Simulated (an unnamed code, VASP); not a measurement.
# AlN: VASP beside the unnamed code, part 2 of 2

Aim: how closely do two programs agree when they are given the same cell, functional and k mesh? The cell is taken from a series of runs on this material, whose earlier steps may have relaxed, scaled, displaced or heated it; both programs get it as it stands.

VASP 6.6.1 and the unnamed code.

So far: Starting point; the unnamed code: G0W0 gap, HSE06 form with 10 % exact exchange, screening 0.2078 1/A.

### Step 3. VASP: G0W0 gap, HSE06 form with 10 % exact exchange, screening 0.2078 1/A

Level of this step: G0W0 on HSE06; plane waves and PAW (Al_GW, N_GW) (VASP).

The same cell, functional and mesh now go to VASP, with its own data sets.

Lines of VASP's logs that name or quote its potential files are left out.

The run reads the wave functions of an earlier VASP run, which isn't shown here.

Contents of INCAR:

```
SYSTEM = AlN
PREC = Accurate
ENCUT = 450
ISMEAR = 0
SIGMA = 0.01
LREAL = .FALSE.
LHFCALC = .TRUE.
AEXX = 0.25
GGA = PE
HFSCREEN = 0.2
LASPH = .TRUE.
NBANDS = 184
PRECFOCK = Fast
ALGO = EVGW0
NELMGW = 1
ENCUTGW = 150
NOMEGA = 64
NBANDSGW = 16
LWAVE = .FALSE.
LCHARG = .FALSE.
```

Contents of POSCAR:

```
AlN
1.0
    3.1130000000      0.0000000000      0.0000000000
   -1.5565000000      2.6959370820      0.0000000000
    0.0000000000      0.0000000000      4.9810000000
Al N
2 2
Direct
    0.3333333333      0.6666666667      0.0000000000
    0.6666666667      0.3333333333      0.5000000000
    0.3333333333      0.6666666667      0.3800000000
    0.6666666667      0.3333333333      0.8800000000
```

Contents of KPOINTS:

```
Automatic mesh
0
Gamma
9 9 4
0 0 0
```

The projector-augmented-wave data sets are Al_GW and N_GW (PBE family, release 64).

Launch:

```sh
mpirun -np 8 vasp_std
```

Numbers of over 12 decimals in the logs are rounded to 6 here.

The program printed:

```text
[banner, memory and clock lines left out]
running    8 mpi-ranks, on    1 nodes
 distrk:  each k-point on    8 cores,    1 groups
 distr:  one band on    1 cores,    8 groups

 POSCAR found type information on POSCAR AlN
 POSCAR found :  2 types and       4 ions
|                                                                             |
|           W    W    AA    RRRRR   N    N  II  N    N   GGGG   !!!           |
|           W    W   A  A   R    R  NN   N  II  NN   N  G    G  !!!           |
|           W    W  A    A  R    R  N N  N  II  N N  N  G       !!!           |
|           W WW W  AAAAAA  RRRRR   N  N N  II  N  N N  G  GGG   !            |
|           WW  WW  A    A  R   R   N   NN  II  N   NN  G    G                |
|           W    W  A    A  R    R  N    N  II  N    N   GGGG   !!!           |
|                                                                             |
|     For optimal performance we recommend to set                             |
|       NCORE = 2 up to number-of-cores-per-socket                            |
|     NCORE specifies how many cores store one orbital (NPAR=cpu/NCORE).      |
|     This setting can greatly improve the performance of VASP for DFT.       |
|     The default, NCORE=1 might be grossly inefficient on modern             |
|     multi-core architectures or massively parallel machines. Do your [...]  |
|     Unfortunately you need to use the default for GW and RPA                |
|     calculations (for HF NCORE is supported but not extensively tested      |
|     yet).                                                                   |
|                                                                             |

|                                                                             |
|           W    W    AA    RRRRR   N    N  II  N    N   GGGG   !!!           |
|           W    W   A  A   R    R  NN   N  II  NN   N  G    G  !!!           |
|           W    W  A    A  R    R  N N  N  II  N N  N  G       !!!           |
|           W WW W  AAAAAA  RRRRR   N  N N  II  N  N N  G  GGG   !            |
|           WW  WW  A    A  R   R   N   NN  II  N   NN  G    G                |
|           W    W  A    A  R    R  N    N  II  N    N   GGGG   !!!           |
|                                                                             |
|     The default for ENCUTGWSOFT is different in this version of VASP.       |
|     please manually set ENCUTGWSOFT =150 in the INCAR file.                 |
|                                                                             |

 LDA part: xc-table for (Slater+PW92), standard interpolation
 found WAVECAR, reading the header
 POSCAR, INCAR and KPOINTS ok, starting setup
 FFT: planning ... GRIDC
 FFT: planning ... GRID_SOFT
 FFT: planning ... GRID
 reading WAVECAR
 the WAVECAR file was read successfully
 initial charge from wavefunction

 The Fermi energy was updated, please check that it is located mid-gap
 values below the HOMO (VB) or above the LUMO (CB) will cause erroneous energies
 E-fermi :   6.9695

 calculate exact exchange contribution
 the WAVEDER file was read successfully
energies w=
    0.000    0.000    0.594    0.000    1.186    0.000    1.776    0.000
    2.362    0.000    2.943    0.000    3.517    0.000    4.086    0.000
    4.647    0.000    5.201    0.000    5.747    0.000    6.285    0.000
    6.816    0.000    7.340    0.000    7.857    0.000    8.368    0.000
    8.874    0.000    9.376    0.000    9.873    0.000   10.368    0.000
   10.861    0.000   11.354    0.000   11.846    0.000   12.340    0.000
   12.837    0.000   13.337    0.000   13.843    0.000   14.356    0.000
   14.877    0.000   15.408    0.000   15.951    0.000   16.507    0.000
   17.080    0.000   17.672    0.000   18.285    0.000   18.922    0.000
   19.587    0.000   20.283    0.000   21.016    0.000   21.789    0.000
   22.610    0.000   23.485    0.000   24.422    0.000   25.430    0.000
   26.521    0.000   27.708    0.000   29.009    0.000   30.441    0.000
   32.032    0.000   33.811    0.000   35.818    0.000   38.102    0.000
   40.730    0.000   43.787    0.000   47.392    0.000   51.708    0.000
   56.970    0.000   63.525    0.000   71.913    0.000   83.018    0.000
   98.394    0.000  121.053    0.000  157.698    0.000  226.868    0.000
 responsefunction array rank=     184
 LDA part: xc-table for (Slater+PW92), standard interpolation

 allocating   8 responsefunctions rank=   184
 shmem allocating  64 responsefunctions rank=   184
 response function shared by NCSHMEM nodes    1
 Doing            8  frequencies on each core in blocks of           64
NQ=   1    0.0000    0.0000    0.0000,
|.........|.........|.........|.........|.........|.........|.........|.........
 performed       1124000 updates of chi_q(r,r)
 total number of BLAS operations        227.40 Gflops
NQ=   2    0.1111    0.0000    0.0000,
|.........|.........|.........|.........|.........|.........|.........|.........
 performed       3060000 updates of chi_q(r,r)
 total number of BLAS operations        659.54 Gflops
NQ=   3    0.2222    0.0000    0.0000,
|.........|.........|.........|.........|.........|.........|.........|.........
[...]
|.........|.........|.........|.........|.........|.........|.........|.........
 performed      15842000 updates of chi_q(r,r)
 total number of BLAS operations       3681.36 Gflops
[... 26 lines left out ...]
 performed      29279000 updates of chi_q(r,r)
 total number of BLAS operations       6953.63 Gflops
NQ=  16    0.3333    0.0000    0.2500,
|.........|.........|.........|.........|.........|.........|.........|.........
 performed      31463000 updates of chi_q(r,r)
 total number of BLAS operations       7488.76 Gflops
NQ=  17    0.4444    0.0000    0.2500,
|.........|.........|.........|.........|.........|.........|.........|.........
 performed      33647000 updates of chi_q(r,r)
 total number of BLAS operations       8023.89 Gflops
NQ=  18    0.1111    0.1111    0.2500,
|.........|.........|.........|.........|.........|.........|.........|.........
 performed      36043000 updates of chi_q(r,r)
 total number of BLAS operations       8571.38 Gflops
NQ=  19    0.2222    0.1111    0.2500,
|.........|.........|.........|.........|.........|.........|.........|.........
 performed      38863000 updates of chi_q(r,r)
 total number of BLAS operations       9246.60 Gflops
NQ=  20    0.3333    0.1111    0.2500,
|.........|.........|.........|.........|.........|.........|.........|.........
 performed      41683000 updates of chi_q(r,r)
 total number of BLAS operations       9945.45 Gflops
NQ=  21    0.4444    0.1111    0.2500,
|.........|.........|.........|.........|.........|.........|.........|.........
 performed      44079000 updates of chi_q(r,r)
 total number of BLAS operations      10559.65 Gflops
NQ=  22    0.2222    0.2222    0.2500,
|.........|.........|.........|.........|.........|.........|.........|.........
 performed      46475000 updates of chi_q(r,r)
 total number of BLAS operations      11160.20 Gflops
NQ=  23    0.3333    0.2222    0.2500,
|.........|.........|.........|.........|.........|.........|.........|.........
 performed      49295000 updates of chi_q(r,r)
 total number of BLAS operations      11875.02 Gflops
NQ=  24    0.3333    0.3333    0.2500,
|.........|.........|.........|.........|.........|.........|.........|.........
 performed      50749000 updates of chi_q(r,r)
 total number of BLAS operations      12251.92 Gflops
NQ=  25    0.0000    0.0000    0.5000,
|.........|.........|.........|.........|.........|.........|.........|.........
 performed      51873000 updates of chi_q(r,r)
 total number of BLAS operations      12536.91 Gflops
NQ=  26    0.1111    0.0000    0.5000,
|.........|.........|.........|.........|.........|.........|.........|.........
 performed      53809000 updates of chi_q(r,r)
 total number of BLAS operations      13038.95 Gflops
NQ=  27    0.2222    0.0000    0.5000,
|.........|.........|.........|.........|.........|.........|.........|.........
 performed      55745000 updates of chi_q(r,r)
 total number of BLAS operations      13508.08 Gflops
NQ=  28    0.3333    0.0000    0.5000,
|.........|.........|.........|.........|.........|.........|.........|.........
 performed      57681000 updates of chi_q(r,r)
 total number of BLAS operations      13955.89 Gflops
NQ=  29    0.4444    0.0000    0.5000,
|.........|.........|.........|.........|.........|.........|.........|.........
 performed      59617000 updates of chi_q(r,r)
 total number of BLAS operations      14435.87 Gflops
NQ=  30    0.1111    0.1111    0.5000,
|.........|.........|.........|.........|.........|.........|.........|.........
 performed      61659000 updates of chi_q(r,r)
 total number of BLAS operations      14919.36 Gflops
NQ=  31    0.2222    0.1111    0.5000,
|.........|.........|.........|.........|.........|.........|.........|.........
 performed      64125000 updates of chi_q(r,r)
 total number of BLAS operations      15503.19 Gflops
NQ=  32    0.3333    0.1111    0.5000,
|.........|.........|.........|.........|.........|.........|.........|.........
 performed      66591000 updates of chi_q(r,r)
 total number of BLAS operations      16114.49 Gflops
NQ=  33    0.4444    0.1111    0.5000,
|.........|.........|.........|.........|.........|.........|.........|.........
 performed      68633000 updates of chi_q(r,r)
 total number of BLAS operations      16620.73 Gflops
NQ=  34    0.2222    0.2222    0.5000,
|.........|.........|.........|.........|.........|.........|.........|.........
 performed      70675000 updates of chi_q(r,r)
 total number of BLAS operations      17126.97 Gflops
NQ=  35    0.3333    0.2222    0.5000,
|.........|.........|.........|.........|.........|.........|.........|.........
 performed      73141000 updates of chi_q(r,r)
 total number of BLAS operations      17738.27 Gflops
NQ=  36    0.3333    0.3333    0.5000,
|.........|.........|.........|.........|.........|.........|.........|.........
 performed      74465000 updates of chi_q(r,r)
 total number of BLAS operations      18081.59 Gflops
 resolving degeneracies of screened two electron integrals

 calculate QP shifts <psi_nk| G(iteration)W_0 |psi_nk>: iteration 1
 entering main loop
```

From OUTCAR (step 3):

```text
ion  position               nearest neighbor table
   1  0.333  0.667  0.000-   3 1.89   4 1.89   4 1.89   4 1.89
   2  0.667  0.333  0.500-   4 1.89   3 1.89   3 1.89   3 1.89
   3  0.333  0.667  0.380-   1 1.89   2 1.89   2 1.89   2 1.89
   4  0.667  0.333  0.880-   2 1.89   1 1.89   1 1.89   1 1.89

  LATTYP: Found a hexagonal cell.
 ALAT       =     3.1130000000
 C/A-ratio  =     1.6000642467

 Subroutine GETGRP returns: Found 12 space group operations
 (whereof  6 operations were pure point group operations)

The static configuration has the point symmetry C_3v.
 The point group associated with its full space group is C_6v.

 Found     36 irreducible k-points:

   k-points           NKPTS =     36   k-points in BZ     NKDIM =    324   number of bands    NBANDS=    184

   dimension x,y,z NGX =    24 NGY =   24 NGZ =   36
   dimension x,y,z NGXF=    48 NGYF=   48 NGZF=   72

   ENCUT  =  450.0 eV  33.07 Ry    5.75 a.u.   5.38  5.38  8.62*2*pi/ulx,y,z

   NELECT =      16.0000    total number of electrons

  energy-cutoff  :      450.00
  volume of cell :       41.80
      direct lattice vectors                 reciprocal lattice vectors
     3.113000000  0.000000000  0.000000000     0.321233537  0.185464269  0.000000000
    -1.556500000  2.695937082  0.000000000     0.000000000  0.370928538  0.000000000
     0.000000000  0.000000000  4.981000000     0.000000000  0.000000000  0.200762899

 k-points in reciprocal lattice and weights: Automatic mesh
   0.00000000  0.00000000  0.00000000       0.003
   0.11111111  0.00000000  0.00000000       0.019
   0.22222222  0.00000000  0.00000000       0.019
   0.33333333  0.00000000  0.00000000       0.019
   0.44444444  0.00000000  0.00000000       0.019
   0.11111111  0.11111111  0.00000000       0.019
   0.22222222  0.11111111  0.00000000       0.037
   0.33333333  0.11111111  0.00000000       0.037
   0.44444444  0.11111111  0.00000000       0.019
[...]
0.33333333  0.22222222  0.50000000       0.037
   0.33333333  0.33333333  0.50000000       0.006

 E-fermi :   6.9695

 QP shifts <psi_nk| G(iteration)W_0 |psi_nk>: iteration 1
 for sc-GW calculations column KS-energies equals QP-energies in previous step
 and V_xc(KS)=  KS-energies - (<T + V_ion + V_H > + <T+V_H+V_ion>^1  + <V_x>^1)
 k-point   1 :       0.0000    0.0000    0.0000
  band No.  KS-energies  QP-energies   sigma(KS)   V_xc(KS)     V^pw_x(r,r')   Z            occupation Imag(sigma)
    ...
      5       3.2538       2.8790     -17.7440     -17.2774     -20.5993       0.8035       2.0000       0.0520
      6       3.9775       3.6495     -18.0752     -17.6690     -20.7933       0.8073       2.0000       0.0494
      7       3.9775       3.6495     -18.0752     -17.6690     -20.7933       0.8073       2.0000       0.0494
      8       4.1722       3.8662     -18.1390     -17.7598     -20.8455       0.8071       2.0000       0.0489
      9       9.7668      10.3191     -11.2067     -11.8660      -7.5604       0.8377       0.0000      -0.0473
     10      12.3214      12.8880      -9.6438     -10.3166      -5.5814       0.8421       0.0000      -0.0565
     11      16.6522      17.2504     -11.9006     -12.6594      -6.8052       0.7883       0.0000      -0.1019
     12      16.9638      17.4778      -8.5249      -9.1437      -3.9121       0.8306       0.0000      -0.0782
    ...

 k-point   2 :       0.1111    0.0000    0.0000
  band No.  KS-energies  QP-energies   sigma(KS)   V_xc(KS)     V^pw_x(r,r')   Z            occupation Imag(sigma)
    ...
      5       3.0408       2.6500     -17.5770     -17.0898     -20.4541       0.8023       2.0000       0.0525
      6       3.2721       2.9085     -17.5493     -17.0974     -20.2943       0.8046       2.0000       0.0507
      7       3.9458       3.6159     -18.0858     -17.6769     -20.8188       0.8066       2.0000       0.0497
      8       4.0953       3.7835     -18.1012     -17.7145     -20.8218       0.8062       2.0000       0.0491
      9      10.4751      11.0591     -11.6175     -12.3184      -7.9433       0.8332       0.0000      -0.0479
     10      12.9648      13.5575      -9.9612     -10.6686      -5.8316       0.8377       0.0000      -0.0581
     11      15.8603      16.3884     -10.2745     -10.9259      -5.5164       0.8108       0.0000      -0.0859
     12      16.0244      16.5349      -9.2698      -9.8896      -4.6318       0.8237       0.0000      -0.0797
    ...

 k-point   3 :       0.2222    0.0000    0.0000
  band No.  KS-energies  QP-energies   sigma(KS)   V_xc(KS)     V^pw_x(r,r')   Z            occupation Imag(sigma)
    ...
      5       1.9115       1.4867     -16.8984     -16.3665     -19.8707       0.7986       2.0000       0.0591
      6       2.5980       2.1775     -17.2931     -16.7680     -20.2288       0.8008       2.0000       0.0544
      7       3.8010       3.4598     -18.0223     -17.5989     -20.7861       0.8058       2.0000       0.0502
      8       3.8100       3.4777     -17.9115     -17.4988     -20.6688       0.8052       2.0000       0.0496
      9      11.6538      12.2475     -11.4245     -12.1407      -7.5336       0.8289       0.0000      -0.0541
     10      13.4761      14.0075      -9.2089      -9.8414      -4.9791       0.8401       0.0000      -0.0620
     11      14.1339      14.6509      -9.9558     -10.5833      -5.5329       0.8240       0.0000      -0.0721
     12      15.7096      16.3108     -10.2840     -11.0175      -5.6828       0.8196       0.0000      -0.0762
    ...

 k-point   4 :       0.3333    0.0000    0.0000
  band No.  KS-energies  QP-energies   sigma(KS)   V_xc(KS)     V^pw_x(r,r')   Z            occupation Imag(sigma)
    ...
      5       0.6162       0.1450     -16.3592     -15.7629     -19.5963       0.7902       2.0000       0.0702
      6       2.1832       1.7393     -17.0743     -16.5188     -20.0723       0.7991       2.0000       0.0565
      7       3.2363       2.8643     -17.4387     -16.9755     -20.2401       0.8033       2.0000       0.0509
      8       3.6024       3.2465     -17.9141     -17.4718     -20.7098       0.8047       2.0000       0.0507
      9      11.8369      12.3264      -9.4287     -10.0120      -5.4341       0.8392       0.0000      -0.0572
     10      12.3240      12.7895      -9.1896      -9.7451      -5.0919       0.8380       0.0000      -0.0613
     11      13.7178      14.3184     -10.5810     -11.3048      -6.3185       0.8298       0.0000      -0.0633
     12      16.2556      16.8853     -10.7732     -11.5483      -6.0498       0.8124       0.0000      -0.0812
    ...

[... 4 further parts left out ...]
```

### Step 4. Side by side

Known differences besides the potentials themselves: exact exchange at q = 0 is treated differently, which shows on coarse meshes; VASP keeps PBE cores, the unnamed code makes them for the functional; fixed occupations in the unnamed code, narrow Gaussian smearing in VASP; the cutoff is 420 eV in the unnamed code and 450 eV in VASP; the unnamed code integrates over frequency by contour deformation, VASP on a grid of NOMEGA points; the unnamed code's G0W0 levels solve the quasiparticle equation, VASP's are linearised. Total energies have different zeros and are not compared.

The two programs side by side:

```csv
quantity,unnamed code,VASP,difference
G0W0 gap on the mesh (eV),6.13,6.45,-0.32
Kohn-Sham gap under it (eV),4.75,5.59,-0.84
```

### Step 5. Outcome

```yaml
difference_in_g0w0_gap_on_the_mesh_g0w0_gap_hse06_form_with_10_exact_exchange_screening_0p2078_1_a: -0.32 eV
```

In words: The difference in G0W0 gap on the mesh is -0.32 eV (G0W0 gap, HSE06 form with 10 % exact exchange, screening 0.2078 1/A). Part of the difference in the G0W0 gap can come from VASP's linearised levels. How closely two codes agree says nothing of how well the functional describes the real material.

### Correction: the share of exact exchange, and the frequency grid

The two programs did not start from the same functional. The comparison was meant to have 10 % exact exchange, as the headings say and as the unnamed code was given, but the INCAR of VASP's run of step 3 has AEXX = 0.25. That is a valid input, so VASP had no reason to object, and the first comparison says nothing about the programs. The ground state, the empty bands and the GW step all have to be run again with the right share.

The frequency grid is coarse too. The input set NOMEGA = 64 and nothing else about the grid, which reaches 227 eV with a spacing of 0.50 eV near 10 eV. A coarse grid also brings a wide broadening, because the default CSHIFT goes as OMEGAMAX/NOMEGA, and that shifts the quasiparticle levels.

The cure is more frequencies, with the end of the grid's dense part (OMEGAMAX) set by hand. CSHIFT is fixed as well, or the broadening would change with every grid. After a fresh ground state and empty bands, the GW step runs with these changes:

```diff
-AEXX = 0.25
+AEXX = 0.1
-HFSCREEN = 0.2
+HFSCREEN = 0.2078
-NOMEGA = 64
+NOMEGA = 384
+KPAR = 2
+MAXMEM = 1400
+OMEGAMAX = 30
+CSHIFT = 0.2
```

MAXMEM only caps each rank's memory and KPAR shares the k points among the ranks. Started by `mpirun -np 16 vasp_std`, it gives these band edges in OUTCAR:

```text
 k-point   1 :       0.0000    0.0000    0.0000
  band No.  KS-energies  QP-energies   sigma(KS)   V_xc(KS)     V^pw_x(r,r')   Z            occupation Imag(sigma)
    ...
      8       4.7440       4.1016     -18.0286     -17.2170     -20.8231       0.7916       2.0000       0.0160
      9       9.4909      10.1614     -11.4405     -12.2529      -7.7566       0.8254       0.0000      -0.0364
```

All runs of the test:

| run | NOMEGA | OMEGAMAX (eV) | CSHIFT (eV) | spacing near 10 eV (eV) | gap (eV) |
| --- | --- | --- | --- | --- | --- |
| first run | 64 | default | default | 0.50 | 6.453 |
| with AEXX mended | 64 | default | default | 0.47 | 6.072 |
| test | 192 | 30 | 0.4 | 0.30 | 6.067 |
| test | 192 | 30 | 0.2 | 0.30 | 6.060 |
| rerun | 384 | 30 | 0.2 | 0.15 | 6.060 |

Doubling the grid from 192 to 384 points moves the gap by under 1 meV. Halving the broadening from 0.4 to 0.2 eV moves it by 7 meV. The rerun is thus converged in the frequency integration to about 0.02 eV. The first run was on 8 MPI ranks of Intel Xeon 6975P-C (Granite Rapids), shared host. The new runs used another build of VASP 6.6.1, on 16 MPI ranks of AMD EPYC (Zen 3) in a virtual machine, shared host.

The quasiparticle gap on this mesh is 6.06 eV, not 6.45 eV: the first set-up put it 0.39 eV (6 %) too high. The reruns keep the bands, response cutoff and k mesh of the first, so they say nothing about convergence in those.

Beside the unnamed code, whose run is unchanged:

| quantity (eV) | unnamed code | VASP, first | VASP, rerun | difference, first | difference, rerun |
| --- | --- | --- | --- | --- | --- |
| G0W0 gap | 6.13 | 6.45 | 6.06 | -0.32 | +0.07 |
| starting gap | 4.75 | 5.59 | 4.75 | -0.84 | 0.00 |

The two programs' G0W0 gaps were 0.32 eV apart, and now are 0.07 eV apart. Most of the first difference came from VASP's set-up.

[Lines on the potential files, build, host, timing and source positions are cut from VASP's logs without a mark.]

[Logs are printed without paths, hosts, clocks, repeated set-up lines and the standing remarks that a program may print on its own settings, such as how far it seeks lower states.]

[Hosts, paths, dates, database ids (printed as entryN), source tags and the programs' standing remarks are cut or masked in the printed files.]
